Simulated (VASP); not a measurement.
# A VASP study of InSe (LDA): structure first, properties next, part 2 of 2

Wanted: the relaxed cell of InSe and its properties. The start is a cell from a database of measured crystal structures.

VASP 6.6.1, plane waves and PAW; the level of theory is named at each step.

So far, gap on the k-mesh (eV): step 2 (relaxing cell and atoms (LDA)) 0.620; step 3 (second relaxation) 0.619; step 6 (total and projected DOS (LDA)) 0.188. The relaxed cell has a = 3.978, c = 24.351 Å (conventional setting).

## Step 8: Independent-particle dielectric function (LDA)

LOPTICS sums transitions from filled to empty bands. The mesh is finer than in the run before. NBANDS is raised for it.

File INCAR:

```
SYSTEM = InSe
PREC = Accurate
ENCUT = 400
EDIFF = 1E-06
NELM = 100
ISMEAR = 0
SIGMA = 0.05
LREAL = .FALSE.
ALGO = Normal
GGA = CA
NBANDS = 51
LORBIT = 11
LWAVE = .FALSE.
LCHARG = .FALSE.
KPAR = 4
LOPTICS = .TRUE.
NEDOS = 1500
CSHIFT = 0.1
```

File POSCAR:

```
InSe
1.0
    1.9891432120      1.1484323689      8.1168788165
   -1.9891432120      1.1484323689      8.1168788165
    0.0000000000     -2.2968647379      8.1168788165
In Se
2 2
Direct
    0.9997355226      0.9997355226      0.9997355226
    0.1124797181      0.1124797181      0.1124797181
    0.6143096607      0.6143096607      0.6143096607
    0.8311750986      0.8311750986      0.8311750986
```

File KPOINTS:

```
Automatic mesh
0
Gamma
10 10 10
0 0 0
```

Potentials, in the order of the species: In_d and Se (LDA family, release 64).

Run with:

```bash
mpirun -np 4 vasp_std
```

Run time: 6.9 min. Hardware: 4 MPI ranks of AMD EPYC 7R43, shared host; peak memory 3.3 GiB.

With so small a gap the low-energy part of the spectrum hangs on the few k-points near the gap and is not converged. These are independent-particle spectra without excitons or local fields, and fine structure depends on the mesh and on CSHIFT.

Numbers from this step:

| Property | Result |
| --- | --- |
| SCF cycles | 12 |
| bands | 51 |
| Fermi energy | 4.637 eV |
| pressure | -0.02746 GPa |
| gap on the k-mesh | 0.1881 eV |
| least direct gap on the k-mesh | 0.1881 eV |

The imaginary dielectric function has structure finer than the step of the table below, so its rows give means over 1 eV, whole bins alone (the curve runs from 0 to 25.0 eV). Peaks (eV: height): xx 3.4: 16.3, 4.2: 15.5; zz 0.2: 26.6, 1.0: 5.98, 3.0: 18.3.

Imaginary dielectric function against photon energy; means over each step:

| photon energy (eV) | xx | zz |
| --- | --- | --- |
| 1 | 0.520 | 3.07 |
| 2 | 2.03 | 4.45 |
| 3 | 9.40 | 15.0 |
| 4 | 14.5 | 9.62 |
| 5 | 9.89 | 7.26 |
| 6 | 8.65 | 6.84 |
| 7 | 4.87 | 4.02 |
| 8 | 2.75 | 2.90 |
| 9 | 2.09 | 2.60 |
| 10 | 1.58 | 1.81 |
| 11 | 1.04 | 1.28 |
| 12 | 0.706 | 0.991 |
| 13 | 0.536 | 0.800 |
| 14 | 0.499 | 0.568 |
| 15 | 0.433 | 0.465 |
| 16 | 0.394 | 0.519 |
| 17 | 0.376 | 0.491 |
| 18 | 0.363 | 0.506 |
| 19 | 0.448 | 0.451 |
| 20 | 0.302 | 0.236 |
| 21 | 0.294 | 0.287 |
| 22 | 0.247 | 0.254 |
| 23 | 0.195 | 0.196 |
| 24 | 0.183 | 0.181 |

Real dielectric function against photon energy:

| photon energy (eV) | xx | zz |
| --- | --- | --- |
| 0 | 9.61 | 38.2 |
| 1 | 10.5 | 12.2 |
| 2 | 12.5 | 14.4 |
| 3 | 16.3 | 7.63 |
| 4 | 6.10 | 0.195 |
| 5 | -2.37 | 0.603 |
| 6 | -0.646 | -0.672 |
| 7 | -4.23 | -2.69 |
| 8 | -2.57 | -0.867 |
| 9 | -1.72 | -1.36 |
| 10 | -1.41 | -0.995 |
| 11 | -1.11 | -0.810 |
| 12 | -0.688 | -0.504 |
| 13 | -0.343 | -0.458 |
| 14 | -0.139 | -0.171 |
| 15 | -0.00515 | 0.0756 |
| 16 | 0.209 | 0.244 |
| 17 | 0.218 | 0.159 |
| 18 | 0.411 | 0.407 |
| 19 | 0.302 | 0.0809 |
| 20 | 0.406 | 0.360 |
| 21 | 0.430 | 0.455 |
| 22 | 0.433 | 0.433 |
| 23 | 0.495 | 0.482 |
| 24 | 0.555 | 0.551 |

The mean of ε2 over directions passes 5 % of its top at 0.06 eV, against a least direct gap of 0.19 eV on this mesh; what lies under the gap is the tail of the broadening by CSHIFT.

## Step 9: Core levels (LDA)

Core levels shift with the potential at each site, so they tell like atoms on unlike sites apart.

Edit INCAR of step 8 so:

```diff
@@ -10,3 +10,3 @@
 GGA = CA
-NBANDS = 51
+NBANDS = 25
 LORBIT = 11
@@ -15,4 +15,2 @@
 KPAR = 4
-LOPTICS = .TRUE.
-NEDOS = 1500
-CSHIFT = 0.1
+ICORELEVEL = 1
```

POSCAR is that of step 8.

File KPOINTS:

```
Automatic mesh
0
Gamma
7 7 7
0 0 0
```

Run with:

```bash
mpirun -np 4 vasp_std
```

It took 78 s on 4 MPI ranks; peak memory 1.3 GiB; 5.1 min of CPU time.

These are scalar-relativistic Kohn-Sham levels of the ground state, with no core hole, so they are not binding energies.

Numbers from this step:

```
SCF cycles                     : 13
bands                          : 25
irreducible k-points           : 44
Fermi energy                   : 4.606 eV
pressure                       : -0.01445 GPa
valence top at k               : -0.4286, 0.4286, 0.4286
conduction bottom at k         : 0.4286, 0.4286, 0.4286
least direct gap at k          : 0.4286, 0.4286, 0.4286
gap on the k-mesh              : 0.6193 eV
least direct gap on the k-mesh : 0.6850 eV
```

Kohn-Sham core levels. Core levels, by row:

| atom | shell | level below the valence-band top (eV) |
| --- | --- | --- |
| In1 | 1s | 27585 |
| In1 | 2s | 4132 |
| In1 | 2p | 3714 |
| In1 | 3s | 780.3 |
| In1 | 3p | 642.9 |
| In1 | 3d | 428.2 |
| In1 | 4s | 114.6 |
| In1 | 4p | 73.47 |
| In2 | 1s | 27585 |
| In2 | 2s | 4132 |
| In2 | 2p | 3714 |
| In2 | 3s | 780.2 |
| In2 | 3p | 642.9 |
| In2 | 3d | 428.2 |
| In2 | 4s | 114.6 |
| In2 | 4p | 73.46 |
| Se3 | 1s | 12434 |
| Se3 | 2s | 1594 |
| Se3 | 2p | 1404 |
| Se3 | 3s | 206.2 |
| Se3 | 3p | 146.5 |
| Se3 | 3d | 47.5 |
| Se4 | 1s | 12434 |
| Se4 | 2s | 1594 |
| Se4 | 2p | 1404 |
| Se4 | 3s | 206.2 |
| Se4 | 3p | 146.5 |
| Se4 | 3d | 47.5 |

Atoms of one element give levels within 0.1 eV of each other.

## Step 10: Bands along the symmetry lines (LDA + SOC)

This step: LDA, spin-orbit coupling; plane waves and PAW (In_d, Se) (VASP 6.6.1).

The mesh alone shows little of the dispersion and can miss band extrema, so KPOINTS_OPT adds a path through the symmetry points after the self-consistent cycle. Spin-orbit coupling needs spinors and the noncollinear program, where each band holds one electron.

Edit INCAR of step 9 so:

```diff
@@ -10,3 +10,8 @@
 GGA = CA
-NBANDS = 25
+LNONCOLLINEAR = .TRUE.
+MAGMOM = 0 0 0 0 0 0 0 0 0 0 0 0
+NBANDS = 50
+GGA_COMPAT = .FALSE.
+LASPH = .TRUE.
+LSORBIT = .TRUE.
 LORBIT = 11
@@ -15,2 +20 @@
 KPAR = 4
-ICORELEVEL = 1
```

POSCAR is that of step 9.

File KPOINTS:

```
Automatic mesh
0
Gamma
5 5 5
0 0 0
```

File KPOINTS_OPT:

```
Line mode
16
Line-mode
Reciprocal
  0.00000000   0.00000000   0.00000000 GAMMA
  0.50000000   0.00000000   0.00000000 L

  0.50000000   0.00000000   0.00000000 L
  0.50000000   0.18001237  -0.18001237 B1

  0.81998763   0.50000000   0.18001237 B
  0.50000000   0.50000000   0.50000000 Z

  0.50000000   0.50000000   0.50000000 Z
  0.00000000   0.00000000   0.00000000 GAMMA

  0.00000000   0.00000000   0.00000000 GAMMA
  0.34000618   0.00000000  -0.34000618 X

  0.65999382   0.34000618   0.00000000 Q
  0.50000000   0.50000000   0.00000000 F

  0.50000000   0.50000000   0.00000000 F
  0.65999382   0.65999382   0.18001237 P1

  0.65999382   0.65999382   0.18001237 P1
  0.50000000   0.50000000   0.50000000 Z

  0.50000000   0.00000000   0.00000000 L
  0.81998763   0.34000618   0.34000618 P
```

Run with:

```bash
mpirun -np 4 vasp_ncl
```

Run time: 19 min. Hardware: 4 MPI ranks; peak memory 3.8 GiB; 68 min of CPU time.

LASPH is switched on together with spin-orbit coupling, so the change from the scalar run holds both.

Numbers from this step:

```
SCF cycles                        : 14
bands                             : 50
irreducible k-points              : 35
free energy (TOTEN)               : -16.77 eV
Fermi energy                      : 4.397 eV
pressure                          : 0.03123 GPa
least gap on mesh and path        : 0.1563 eV
least direct gap on mesh and path : 0.1667 eV
valence top at k                  : 0.5107, 0.5107, 0.4787
conduction bottom at k            : 0.5, 0.5, 0.5
least direct gap at k             : 0.5, 0.5, 0.5
```

On-site spin-orbit energy by atom:

| atom | on-site spin-orbit energy (eV) |
| --- | --- |
| In1 | -0.0750 |
| In2 | -0.0750 |
| Se3 | -0.0436 |
| Se4 | -0.0436 |

Electronic bands along the path, in eV, zero at the valence-band top; v1 is the highest filled band, c1 the lowest empty one:

| point | v4 | v3 | v2 | v1 | c1 | c2 | c3 | c4 |
| --- | --- | --- | --- | --- | --- | --- | --- | --- |
| Γ | -1.38 | -1.38 | -1.19 | -1.19 | 1.66 | 1.66 | 1.86 | 1.86 |
| 0.53 of the way | -1.92 | -1.91 | -1.21 | -1.20 | 1.60 | 1.61 | 1.98 | 1.99 |
| L | -2.38 | -2.38 | -1.82 | -1.82 | 0.86 | 0.86 | 1.85 | 1.85 |
| 0.53 of the way | -2.38 | -2.37 | -1.68 | -1.65 | 1.72 | 1.76 | 2.16 | 2.26 |
| B1 | -2.50 | -2.47 | -1.99 | -1.93 | 1.39 | 1.42 | 2.31 | 2.42 |
| jump to B | -2.50 | -2.47 | -1.99 | -1.93 | 1.39 | 1.42 | 2.31 | 2.42 |
| 0.47 of the way | -2.39 | -2.37 | -0.96 | -0.94 | 2.21 | 2.31 | 2.44 | 2.53 |
| Z | -1.10 | -1.10 | -0.01 | -0.01 | 0.16 | 0.16 | 1.92 | 1.92 |
| 0.53 of the way | -1.15 | -1.15 | -1.12 | -1.12 | 1.17 | 1.17 | 1.92 | 1.92 |
| Γ | -1.38 | -1.38 | -1.19 | -1.19 | 1.66 | 1.66 | 1.86 | 1.86 |
| 0.53 of the way | -1.85 | -1.78 | -1.18 | -1.13 | 1.88 | 1.97 | 2.23 | 2.27 |
| X | -2.48 | -2.43 | -1.95 | -1.89 | 1.47 | 1.50 | 2.15 | 2.25 |
| jump to Q | -2.48 | -2.43 | -1.95 | -1.89 | 1.47 | 1.50 | 2.15 | 2.25 |
| 0.53 of the way | -2.75 | -2.62 | -1.77 | -1.75 | 1.36 | 1.42 | 1.86 | 1.95 |
| F | -2.19 | -2.19 | -1.66 | -1.66 | 0.86 | 0.86 | 1.84 | 1.84 |
| 0.53 of the way | -2.21 | -2.20 | -1.73 | -1.73 | 0.96 | 0.96 | 1.77 | 1.77 |
| P1 | -2.25 | -2.22 | -1.86 | -1.85 | 1.14 | 1.16 | 1.61 | 1.64 |
| 0.53 of the way | -1.70 | -1.69 | -0.60 | -0.59 | 1.79 | 1.80 | 2.36 | 2.37 |
| Z | -1.10 | -1.10 | -0.01 | -0.01 | 0.16 | 0.16 | 1.92 | 1.92 |
| jump to L | -2.38 | -2.38 | -1.82 | -1.82 | 0.86 | 0.86 | 1.85 | 1.85 |
| 0.53 of the way | -2.34 | -2.30 | -1.94 | -1.92 | 1.09 | 1.13 | 1.61 | 1.65 |
| P | -2.25 | -2.22 | -1.86 | -1.85 | 1.14 | 1.16 | 1.61 | 1.64 |

Of the projections kept (In, Se), the largest for each band there; the rest of the weight can lie on other orbitals:

| point | v4 | v3 | v2 | v1 | c1 | c2 | c3 | c4 |
| --- | --- | --- | --- | --- | --- | --- | --- | --- |
| Γ | Se 0.87 | Se 0.87 | Se 0.84 | Se 0.84 | Se 0.63 | Se 0.63 | In 0.68 | In 0.68 |
| L | Se 0.73 | Se 0.73 | Se 0.61 | Se 0.61 | In 0.56 | In 0.56 | In 0.54 | In 0.54 |
| B1 | Se 0.74 | Se 0.71 | In 0.51 | In 0.55 | In 0.57 | In 0.58 | In 0.58 | In 0.59 |
| B | Se 0.74 | Se 0.71 | In 0.51 | In 0.55 | In 0.57 | In 0.58 | In 0.58 | In 0.59 |
| Z | Se 0.86 | Se 0.86 | Se 0.71 | Se 0.71 | Se 0.52 | Se 0.52 | In 0.59 | In 0.59 |
| Γ | Se 0.87 | Se 0.87 | Se 0.84 | Se 0.84 | Se 0.63 | Se 0.63 | In 0.68 | In 0.68 |

The gap moves by -0.03 eV against LDA, which ran on another mesh.

## Step 11: Starting orbitals for the hybrid

This step: LDA; plane waves and PAW (In_d, Se) (VASP 6.6.1).

A hybrid converges badly from random orbitals, so a cheap semilocal run writes a WAVECAR on the same mesh first.

File INCAR:

```
SYSTEM = InSe
PREC = Accurate
ENCUT = 400
EDIFF = 1E-05
NELM = 100
ISMEAR = 0
SIGMA = 0.05
LREAL = .FALSE.
ALGO = Normal
GGA = CA
NBANDS = 25
LORBIT = 11
LWAVE = .TRUE.
LCHARG = .FALSE.
KPAR = 4
```

POSCAR is that of step 10.

File KPOINTS:

```
Automatic mesh
0
Gamma
4 4 4
0 0 0
```

Run with:

```bash
mpirun -np 4 vasp_std
```

Run time: 26 s. Hardware: 4 MPI ranks; peak memory 1.2 GiB.

This step gave:

- SCF cycles: 12
- bands: 25
- irreducible k-points: 13
- free energy (TOTEN): -16.59 eV
- Fermi energy: 4.647 eV
- pressure: 0.2030 GPa
- valence top at k: 0.5, 0.5, 0.5
- gap on the k-mesh: 0.1824 eV
- least direct gap on the k-mesh: 0.1824 eV

The run ends at a pressure of 0.20 GPa, with forces up to 0.011 eV/Å.

## Step 12: Bands along the symmetry lines (HSE06)

This step: HSE06; plane waves and PAW (In_d, Se) (VASP 6.6.1).

HSE06 mixes in a quarter of exact exchange at short range, at far higher cost; in semiconductors this cures much of the gap error, while metals seldom gain.

File INCAR:

```
SYSTEM = InSe
PREC = Accurate
ENCUT = 400
EDIFF = 1E-06
NELM = 100
ISMEAR = 0
SIGMA = 0.05
LREAL = .FALSE.
ALGO = Normal
LHFCALC = .TRUE.
AEXX = 0.25
GGA = PE
HFSCREEN = 0.2
LASPH = .TRUE.
NBANDS = 25
PRECFOCK = Fast
LORBIT = 11
LWAVE = .FALSE.
LCHARG = .FALSE.
KPAR = 4
```

POSCAR is that of step 11.

KPOINTS is that of step 11.

Edit KPOINTS_OPT of step 10 so:

```diff
@@ -1,3 +1,3 @@
 Line mode
-16
+6
 Line-mode
```

The WAVECAR or CHGCAR of an earlier step is read.

Run with:

```bash
mpirun -np 4 vasp_std
```

It took 51 min on 4 MPI ranks.

The run was cut off at its time limit.

The self-consistent loop had finished, and the limit fell in the path of KPOINTS_OPT; fewer path points or more time would be the way on.

## Step 13: Results

| Quantity | Value |
| --- | --- |
| relaxed volume | 27.81 Å³/atom |
| relaxed conventional cell a, b, c | 3.978, 3.978, 24.351 Å; angles 90.0, 90.0, 120.0° |
| space group after relaxing, within 0.02 Å | R3m (No. 160) |
| band gap | 0.187 eV, indirect (least direct gap of that run 0.189 eV) |
| gap among the points of the DOS mesh alone, an upper bound | 0.188 eV |
| strongest peak of ε2, mean over directions | 3.42 eV |
| shallowest level of the frozen cores | Se4 3d, 47.5 eV deep |
| band gap (LDA + SOC) | 0.156 eV, indirect (least direct gap of that run 0.167 eV) |

In words: With LDA, InSe relaxes to 27.81 Å³/atom in space group R3m (held by the symmetry of the run) and has an indirect gap of 0.187 eV. Against the listed cell the volume lies -3.5 % (a -0.5 %, c -2.4 %). Not obtained: zone-centre phonons (LDA), because the run hit its time limit. Not obtained: bands along the symmetry lines (HSE06), because the run hit its time limit. Bands along the symmetry lines (LDA): On this path the gap is nearly direct (within 0.01 eV), 0.19 eV, with the valence top between P1 and Z and the conduction bottom at Z. Bands along the symmetry lines (LDA + SOC): The path shows an indirect gap of 0.16 eV (valence top between P1 and Z, conduction bottom at Z). The least direct gap is 0.17 eV. LASPH was switched on together with spin-orbit coupling, so shifts put down to the coupling hold both changes. Semilocal functionals usually underestimate gaps. The bonds form layers, and without a dispersion term the spacing between them, and what depends on it, is unreliable. No search among competing phases was made, and a listed structure need not be the one stable at ambient conditions. All values are for a static lattice at zero temperature.

## Rerun: core levels counted from a mesh that misses the valence top

The core levels of the core-level run of InSe at LDA are counted from the highest filled level on its 7×7×7 mesh. That is the valence-band top only if the mesh holds the point where the top lies. Such points often lie at halves or thirds of the zone, which this mesh doesn't all hold.

Below, "first run" is the core-level run of InSe at LDA. The reruns take meshes that are multiples of six, which hold both. Changes from the first run's INCAR to the rerun's:

```diff
-KPAR = 4
+KPAR = 8
```

The rerun's KPOINTS:

```
Automatic mesh
0
Gamma
18 18 18
0 0 0
```

KPAR sets how the ranks divide the work, and VASP may round the number of bands up to suit it. Started by `mpirun -np 8 vasp_std`, the last run ends with:

```text
DAV:  11    -0.166711019741E+02   -0.11703E-04   -0.57419E-05 38123   0.813E-02    0.172E-02
DAV:  12    -0.166710986786E+02    0.32955E-05   -0.10349E-05 42124   0.353E-02    0.129E-02
DAV:  13    -0.166710989980E+02   -0.31941E-06   -0.16487E-06 22323   0.853E-03
   1 F= -.16671099E+02 E0= -.16671099E+02  d E =-.436208E-06
```

The runs side by side:

| run | k mesh | gap on the mesh (eV) | depth of the 4p level of In2 (eV) | depth of the 3d level of Se4 (eV) | wall time |
| --- | --- | --- | --- | --- | --- |
| first run | 7×7×7 | 0.619 | 73.46 | 47.50 | 78 s on 4 ranks |
| the same again | 7×7×7 | 0.619 | 73.46 | 47.50 | 47 s on 4 ranks |
| test | 12×12×12 | 0.188 | 73.65 | 47.69 | 3.4 min on 4 ranks |
| rerun | 18×18×18 | 0.188 | 73.65 | 47.69 | 4.2 min on 8 ranks |

The last two rows agree within 0.01 eV, so the tabulated values have converged to about that. The first run was on 4 MPI ranks of AMD EPYC 7R43 (Zen 3), shared host. The later ones used another build of VASP 6.6.1, on AMD EPYC (Zen 3 and Zen 4) in virtual machines on shared hosts, so their times compare only roughly.

The depth of the 4p level of In2 goes from 73.46 to 73.65 eV and the depth of the 3d level of Se4 goes from 47.50 to 47.69 eV. The depths tabulated above are all too small by about 0.19 eV, since they share the same zero, while their spacings hardly change.

[Lines on the potential files, build, host, timing and source positions are cut from VASP's logs without a mark.]

[Logs are printed without paths, hosts, clocks, repeated set-up lines and the standing remarks that a program may print on its own settings, such as how far it seeks lower states.]

[Hosts, paths, dates, database ids (printed as entryN), source tags and the programs' standing remarks are cut or masked in the printed files.]

[In band tables of VASP the shares of atoms and orbitals are scaled to a sum of 1 inside the atoms' spheres.]
